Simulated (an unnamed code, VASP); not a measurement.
# Cross-check of WS2 (Tungstenite) between VASP and the unnamed code, part 2 of 2

Aim: how closely do two programs agree when they are given the same cell, functional and k mesh? The cell is taken from a series of runs on this material, whose earlier steps may have relaxed, scaled, displaced or heated it; both programs get it as it stands.

VASP 6.6.1 and the unnamed code.

So far: The structure; VASP: G0W0 gap, PBE.

## Step 3: unnamed code: G0W0 gap, PBE

Level of this step: the unnamed code beside VASP: G0W0 on Kohn-Sham DFT, plane waves, PBE (unnamed code).

The unnamed code runs on its default PAW (the set named soft_2) files.

The same cell, functional and mesh now go to the unnamed code, which takes its cutoff from its data sets.

The input, input.yaml:

```yaml
crystal:
  lattice:
    - [3.1455060802, 0.0, 0.0]
    - [-1.5727530401, 2.7240881732, 0.0]
    - [0.0, 0.0, 11.9889250996]
  atoms:
    - { symbol: W, position: [0.3333333333, 0.6666666667, 0.25] }
    - { symbol: W, position: [0.6666666667, 0.3333333333, 0.75] }
    - { symbol: S, position: [0.3333333333, 0.6666666667, 0.618585815] }
    - { symbol: S, position: [0.6666666667, 0.3333333333, 0.118585815] }
    - { symbol: S, position: [0.3333333333, 0.6666666667, 0.881414185] }
    - { symbol: S, position: [0.6666666667, 0.3333333333, 0.381414185] }
kpoints:
  mp_grid: { grid: [6, 6, 2] }
hamiltonian:
  xc: pbe
scf:
  occupations: { method: fixed }
gw:
  n_empty_bands: 179
  ecut_chi: 80
  qp_bands: [v2, c2]
  qp_kpoints: band_edges
  screening: { model: contour_deformation }
```

Command:

```sh
> dft run input.yaml --threads 2 --pin off --max-ram 92160MiB --backend cuda --devices 1 --max-vram 13GiB --events-out ev --progress --plain --runs-dir out
```

Numbers of over 12 decimals in the logs are rounded to 6 here.

Output:

```text
GPUs: using 1 of 1 available (devices: 1).
Engine: dft, x86_64-unknown-linux-gnu
Pseudopotentials: kind: paw
Pseudopotential: W, paw, valence charge 14, recommended cutoff 420 eV (normal), W.paw
Pseudopotential: S, paw, valence charge 6, recommended cutoff 420 eV (normal), S.paw
Functional definition: PBE
  parameter kappa = 0.804
  parameter beta = 0.066725
  exchange = pbe_x(kappa = kappa, mu = beta*pi^2/3)
  correlation = pbe_c(beta = beta)
device memory: the entry about to start is reckoned to put 1.0 GiB on a device that reports 46.6 GiB free (of which the cap on the GPU budget leaves the run 13.0 GiB)
GPU FFT provider: cuFFT
GPU libraries: cuBLAS 13.8.2, cuFFT 12.4.0, cuSOLVER 12.3.4
Crystal: 6 atoms, lattice volume = 102.729 Å³
Basis set: ecut = 420 eV, 1985 PW (Γ)
Bands: 32, of which v1, the nominal top of the filled ones, is band 26 counted from 1 (25 counted from 0)
Symmetry: 24 space group operations
Space group: P63/mmc (ITA 194), of the structure as read, at distance tolerance 4.7e-5 Å
k-points: 14 of 72
Non-local potential: W, projectors of the file, l = 0: 3, l = 1: 2, l = 2: 2, l = 3: 1
Non-local potential: S, projectors of the file, l = 0: 2, l = 1: 2, l = 2: 2
PAW form: soft (Blöchl's): semilocal exchange-correlation on the pseudo side does not see the compensation charge
PAW one-centre angular grid: W, 590 points (default); XC on 64 Gauss nodes
PAW one-centre angular grid: S, 110 points (default); XC on 64 Gauss nodes
Initial density: superposition of atomic densities (neutral atoms: chi_scale 0, normalization atom), corrected by the library's trained network
Initial wavefunctions: pseudopotential atomic-orbital guess
GPU buffer pool allocated for 46656 grid points (all kernels)
GPU transforms: local potential and band sums: pruned to the plane-wave sphere, on 24×24×81
Functional: x = pbe(κ = 0.804, μ = 0.219515), c = pbe(β = 0.066725)
SCF iter   1: F=—  HF=-24382.638514 eV  |F-HF|=—  |Δ(HF+E_count)|=         —  Δρ=5.22e-3  dr2=1.00e-2  ethr=1.77e-3  ⟨swp⟩=5.0  Hψ=1828  notcnv=0  defer=37
preconditioner: auto → Resta (q_TF=auto, 2.436 Å⁻¹)  ε∞=7.7  [insulator: Δε(μ)=0.818 eV  Ē_g=8.498 eV  n_scr=26 (ndim 8)  ℏωp=22.0 eV  f_vac=0.008  ε∞_Penn≈7.7]
SCF iter   2: F=—  HF=-24382.644003 eV  |F-HF|=—  |Δ(HF+E_count)|=   5.49e-3  Δρ=2.92e-3  dr2=2.82e-3  ethr=1.93e-5  ⟨swp⟩=2.0  Hψ=740  notcnv=0  defer=54
SCF iter   3: F=—  HF=-24382.648469 eV  |F-HF|=—  |Δ(HF+E_count)|=   4.47e-3  Δρ=6.04e-4  dr2=3.48e-4  ethr=5.43e-6  ⟨swp⟩=2.0  Hψ=678  notcnv=0  defer=54
SCF iter   4: F=—  HF=-24382.648547 eV  |F-HF|=—  |Δ(HF+E_count)|=   7.72e-5  Δρ=1.13e-4  dr2=2.77e-5  ethr=6.70e-7  ⟨swp⟩=2.0  Hψ=648  notcnv=0  defer=50
SCF iter   5: F=—  HF=-24382.648552 eV  |F-HF|=—  |Δ(HF+E_count)|=   5.28e-6  Δρ=4.08e-5  dr2=1.86e-6  ethr=5.32e-8  ⟨swp⟩=2.1  Hψ=607  notcnv=0  defer=8
SCF iter   6: F=—  HF=-24382.648553 eV  |F-HF|=—  |Δ(HF+E_count)|=   1.18e-6  Δρ=1.01e-5  dr2=1.20e-7  ethr=3.58e-9  ⟨swp⟩=2.0  Hψ=682  notcnv=0  defer=7
SCF iter   7: F=-24382.648553 eV  HF=-24382.648553 eV  |F-HF|=4.26e-9  |Δ(HF+E_count)|=   9.16e-8  Δρ=1.61e-6  dr2=2.80e-9  ethr=1.92e-10  ⟨swp⟩=5.4  Hψ=1342  notcnv=0
SCF 1 converged in 7 iterations: F = -24382.648553 eV  dr2 = 2.80e-9
  greatest PAW one-centre occupation: 1.000 electrons in one spin orbital (limit 2), on the W atom at site 1 (counted from 0), in its partial waves of l = 0
device memory: the entry about to start is reckoned to put 1.1 GiB (of the 1.2 GiB reckoned in all, the device holds 0.1 GiB already) on a device that reports 49.8 GiB free (of which the cap on the GPU budget leaves the run 12.9 GiB)
NSCF: frozen V_eff on 14 k-points, pencils in batches of 32, up to order 128
the band table was solved once the SCF had ended and its energy, with any forces and stress, was formed, with the checks that follow a solve (1775 applications of the Hamiltonian). They found nothing against the state; the energy, forces and stress were not computed again (output.eigenvalues in the input reference)
device memory: the entry about to start is reckoned to put 2.7 GiB on a device that reports 49.5 GiB free (of which the cap on the GPU budget leaves the run 13.0 GiB)
NSCF: frozen V_eff on 14 k-points
G₀W₀ screening: q 1/14
[... further progress lines ...]
SCF converged after 7 iterations
Free energy (F): -24382.648553 eV
Harris-Foulkes:  -24382.648553 eV  (|F-HF|=4.26e-9)
Internal energy: -24382.648553 eV  (E = F + TS)
E sigma→0 (E₀):  -24382.648553 eV
Fermi energy:    12.423676 eV
--- Per-component energies (eV) ---
  E_band       = -341.682093
  E_kinetic    = 1335.864942
  E_local      = -3255.801915  (includes V_loc(G=0)·N_el)
  E_nonlocal   = 114.907808
  E_hartree    = 1282.846951
  E_xc         = -925.724844
  E_vxc        = -832.013558  (∫ρ·V_xc dr)
  E_paw        = -19526.400911  (= ΣΔE_a)
  E_vpaw       = -270.334338  (= ΣTr[D̂ρ^β])
  E_aug_tail   = -0.000118  (compensation charges beyond the density's cutoff)
  E_ewald      = -3408.340466
  E_smearing   = -0.000000  (= −TS)
  E_closure    = 0.000000  (closes the sum)
  Σ components = -24382.648553   (vs F -24382.648553, Δ=0.00e0)
--- Band table (eV; the first three rows and the last of 14) ---
  k-point 0: bands = [... 22 lower, 10.1768, 11.0428, 11.0703, 12.4237, 14.6406, 14.6406, 14.6462, 14.6462, ... 2 higher]
  k-point 1: bands = [... 22 lower, 10.1357, 10.1357, 12.1183, 12.1183, 14.6263, 14.6263, 14.6263, 14.6263, ... 2 higher]
  k-point 2: bands = [... 22 lower, 10.0080, 10.9743, 11.0379, 11.4702, 13.9142, 14.2791, 14.5081, 14.6154, ... 2 higher]
  k-point 13: bands = [... 22 lower, 9.1836, 9.1836, 11.6662, 11.6662, 13.6741, 13.6741, 14.8554, 14.8554, ... 2 higher]
--- G₀W₀: contour deformation, 7 samples at zero and on the imaginary axis and 1 off it, 72 q-points, 179 empty bands' worth ---
  eigenvalues of the whole cell's RPA ε∞ on this k-mesh (on a slab, of 1 + 4πα/V) = 6.8702, 14.6708, 14.6708; static W/v taken at q = 0 is 0.073271
  bands read: the sum over 205 bands ends inside a degenerate multiplet in 8 slots, whose members it reads at an even weight; the widest, k=1: bands 203 to 206 (counted from 1) at 3/4 each
  gw.qp_kpoints: band_edges: 10 of 14 stored k-points solved, in 1 pass; an edge of the gap read off the rows below is read off those points alone
    valence top: of the k-points left out ik 6 came nearest to being solved in a further pass, in band 26 (counted from 1, as in the quasiparticle table): it holds the edge there only if its correction is more favourable than any solved in that band by at least 1.607 eV; those differ by 0.111 eV
    conduction bottom: of the k-points left out ik 4 came nearest to being solved in a further pass, in band 27 (counted from 1, as in the quasiparticle table): it holds the edge there only if its correction is more favourable than any solved in that band by at least 0.732 eV; those differ by 0.174 eV
    ik  band        ε_KS         Σx   Σc(E_QP)       V_xc       Z   E_QP_lin       E_QP  E_QP is
     0    25     11.0703   -18.8527     2.2333   -16.4506  0.7626    10.9012    10.9016  root
     0    26     12.4237   -19.5439     0.7016   -18.9171  0.7627    12.4985    12.4985  root
     0    27     14.6406   -13.9278    -3.8152   -18.2447  0.7516    15.1472    15.1423  root
     0    28     14.6406   -13.9278    -3.8152   -18.2447  0.7516    15.1472    15.1423  root
     1    25     12.1183   -19.3060     0.9877   -18.3443  0.7630    12.1444    12.1444  root
     1    26     12.1183   -19.3060     0.9877   -18.3443  0.7630    12.1444    12.1444  root
     1    27     14.6263   -13.7758    -4.0259   -18.3589  0.7611    15.1889    15.1834  root
     1    28     14.6263   -13.7758    -4.0259   -18.3589  0.7611    15.1889    15.1834  root
     2    25     11.0379   -18.9721     1.3254   -17.6161  0.7553    11.0073    11.0073  root
     2    26     11.4702   -19.1310     1.1361   -18.0043  0.7595    11.4796    11.4796  root
     2    27     13.9142   -13.5094    -3.7446   -17.6939  0.7644    14.3570    14.3541  root
     2    28     14.2791   -14.0710    -3.7668   -18.3267  0.7570    14.7721    14.7680  root
     3    25     11.4335   -19.2316     1.2556   -17.9716  0.7594    11.4290    11.4290  root
     3    26     11.4335   -19.2316     1.2556   -17.9716  0.7594    11.4290    11.4290  root
     3    27     14.2185   -13.8069    -3.8764   -18.1587  0.7614    14.6975    14.6938  root
     3    28     14.2185   -13.8069    -3.8764   -18.1587  0.7614    14.6975    14.6938  root
     8    25     10.7750   -19.5799     1.5485   -18.0124  0.7533    10.7559    10.7560  root
     8    26     10.8245   -19.6170     1.4916   -18.1114  0.7526    10.8105    10.8105  root
     8    27     13.2421   -13.1457    -3.5364   -17.0655  0.7725    13.6273    13.6256  root
     8    28     14.2277   -14.2834    -4.0154   -18.7973  0.7578    14.7306    14.7262  root
     9    25     10.8070   -19.6048     1.5185   -18.0700  0.7532    10.7906    10.7906  root
     9    26     10.8070   -19.6048     1.5185   -18.0700  0.7532    10.7906    10.7906  root
     9    27     13.6907   -13.6482    -3.7365   -17.8241  0.7683    14.1327    14.1300  root
     9    28     13.6907   -13.6482    -3.7365   -17.8241  0.7683    14.1327    14.1300  root
[...]
12    25     11.5488   -18.6125     0.8470   -17.7520  0.7641    11.5353    11.5353  root
    12    26     11.8249   -19.2015     0.7428   -18.4971  0.7643    11.8633    11.8633  root
    12    27     13.6739   -15.7617    -3.6961   -19.9511  0.7634    14.1705    14.1671  root
    12    28     13.6739   -15.7617    -3.6961   -19.9511  0.7634    14.1705    14.1671  root
    13    25     11.6662   -18.8070     0.7862   -18.0294  0.7645    11.6749    11.6749  root
    13    26     11.6662   -18.8070     0.7862   -18.0294  0.7645    11.6749    11.6749  root
    13    27     13.6741   -15.7691    -3.6959   -19.9583  0.7633    14.1708    14.1674  root
    13    28     13.6741   -15.7691    -3.6959   -19.9583  0.7633    14.1708    14.1674  root
```

Elapsed: 12 s, on 1 × NVIDIA H100 80GB HBM3 (shared by up to 6 runs) with 2 threads of AMD EPYC 7R13 (Zen 3), shared host; peak memory 1.2 GiB.

Reading the cycles: dr2 is the Hartree energy of the density residual (eV), the measure of convergence; HF is the Harris–Foulkes estimate of the energy, which meets the free energy F at convergence.

## Step 4: Differences

Known differences besides the potentials themselves: fixed occupations in the unnamed code, narrow Gaussian smearing in VASP; the cutoff is 420 eV in the unnamed code and 340 eV in VASP; the unnamed code integrates over frequency by contour deformation, VASP on a grid of NOMEGA points; the unnamed code's G0W0 levels solve the quasiparticle equation, VASP's are linearised. Total energies have different zeros and are not compared.

The two programs side by side:

```tsv
quantity	unnamed code	VASP	difference
G0W0 gap on the mesh (eV)	1.13	1.21	-0.08
Kohn-Sham gap under it (eV)	0.82	0.82	0.00
```

VASP's log warns that its frequency grid doesn't suit quasiparticle energies on this mesh.

## Step 5: What came out

```
difference in G0W0 gap on the mesh (G0W0 gap, PBE) : -0.082 eV
```

What this shows: The difference in G0W0 gap on the mesh is -0.082 eV (G0W0 gap, PBE). How closely two codes agree says nothing of how well the functional describes the real material.

## A fault in the set-up: too few frequencies

The run discussed here is from an earlier part, so its input isn't shown above.

One thing was left open. The log of VASP's G0W0 run says:

```text
 -----------------------------------------------------------------------------
|                                                                             |
|           W    W    AA    RRRRR   N    N  II  N    N   GGGG   !!!           |
|           W    W   A  A   R    R  NN   N  II  NN   N  G    G  !!!           |
|           W    W  A    A  R    R  N N  N  II  N N  N  G       !!!           |
|           W WW W  AAAAAA  RRRRR   N  N N  II  N  N N  G  GGG   !            |
|           WW  WW  A    A  R   R   N   NN  II  N   NN  G    G                |
|           W    W  A    A  R    R  N    N  II  N    N   GGGG   !!!           |
|                                                                             |
|     Automatic setting of frequency mesh for GW failed. Frequency mesh       |
|     properly not suitable for determining QP energies. Consider             |
|     increasing number of kpoints.                                           |
|                                                                             |
 -----------------------------------------------------------------------------
```

The input set NOMEGA = 64 and nothing else about the grid, which reaches 227 eV with a spacing of 0.72 eV near 10 eV. Its first step, 0.82 eV, is too large beside a starting gap of 0.82 eV. The warning suggests more k points, but the grid itself can be refined on the same mesh. A coarse grid also brings a wide broadening, because the default CSHIFT goes as OMEGAMAX/NOMEGA, and that shifts the quasiparticle levels.

The cure is more frequencies, with the end of the grid's dense part (OMEGAMAX) set by hand. CSHIFT is fixed as well, or the broadening would change with every grid. After a fresh ground state and empty bands, the GW step runs with these changes:

```diff
-NOMEGA = 64
+NOMEGA = 384
+MAXMEM = 1400
+OMEGAMAX = 30
+CSHIFT = 0.2
```

MAXMEM only caps each rank's memory. Started by `mpirun -np 8 vasp_std`, it gives these band edges in OUTCAR:

```text
 k-point   1 :       0.0000    0.0000    0.0000
  band No.  KS-energies  QP-energies   sigma(KS)   V_xc(KS)     V^pw_x(r,r')   Z            occupation Imag(sigma)
    ...
     26       8.4065       8.5153     -15.1408     -15.2832     -15.9203       0.7643       2.0000       0.0149
    ...
 k-point   5 :       0.1667    0.1667    0.0000
  band No.  KS-energies  QP-energies   sigma(KS)   V_xc(KS)     V^pw_x(r,r')   Z            occupation Imag(sigma)
    ...
     27       9.2246       9.6340     -13.4676     -13.9967     -10.0793       0.7736       0.0000      -0.0340
```

The series that tests it:

| run | NOMEGA | OMEGAMAX (eV) | CSHIFT (eV) | spacing near 10 eV (eV) | grid warning | gap (eV) |
| --- | --- | --- | --- | --- | --- | --- |
| first run | 64 | default | default | 0.72 | yes | 1.209 |
| the same again | 64 | default | default | 0.72 | yes | 1.209 |
| test | 192 | 30 | 0.4 | 0.30 | no | 1.130 |
| test | 192 | 30 | 0.2 | 0.30 | no | 1.120 |
| rerun | 384 | 30 | 0.2 | 0.15 | no | 1.119 |

Doubling the grid from 192 to 384 points moves the gap by 2 meV, and the warning is gone. Halving the broadening from 0.4 to 0.2 eV moves it by 10 meV. The rerun is thus converged in the frequency integration to about 0.02 eV. Differences are taken before rounding. The first run was on 8 MPI ranks of AMD EPYC 9R45 (Zen 5), shared host. The new runs used another build of VASP 6.6.1, on 8 MPI ranks of AMD EPYC (Zen 3) in a virtual machine, shared host.

The quasiparticle gap on this mesh is 1.12 eV, not 1.21 eV: the first grid put it 0.09 eV (8 %) too high. The GW correction to the starting gap is +0.30 eV in place of +0.39 eV. Anything else that rests on VASP's first quasiparticle levels still carries the first grid's error. Convergence in the bands, the response cutoff and the k mesh is a separate matter, which this test doesn't settle.

Beside the unnamed code, whose run is unchanged:

| quantity (eV) | unnamed code | VASP, first | VASP, rerun | difference, first | difference, rerun |
| --- | --- | --- | --- | --- | --- |
| G0W0 gap | 1.13 | 1.21 | 1.12 | -0.08 | +0.01 |

The two programs' G0W0 gaps were 0.08 eV apart, and now are 0.01 eV apart. Most of the first difference came from VASP's frequency grid.

[Lines on the potential files, build, host, timing and source positions are cut from VASP's logs without a mark.]

[Logs are printed without paths, hosts, clocks, repeated set-up lines and the standing remarks that a program may print on its own settings, such as how far it seeks lower states.]

[Hosts, paths, dates, database ids (printed as entryN), source tags and the programs' standing remarks are cut or masked in the printed files.]
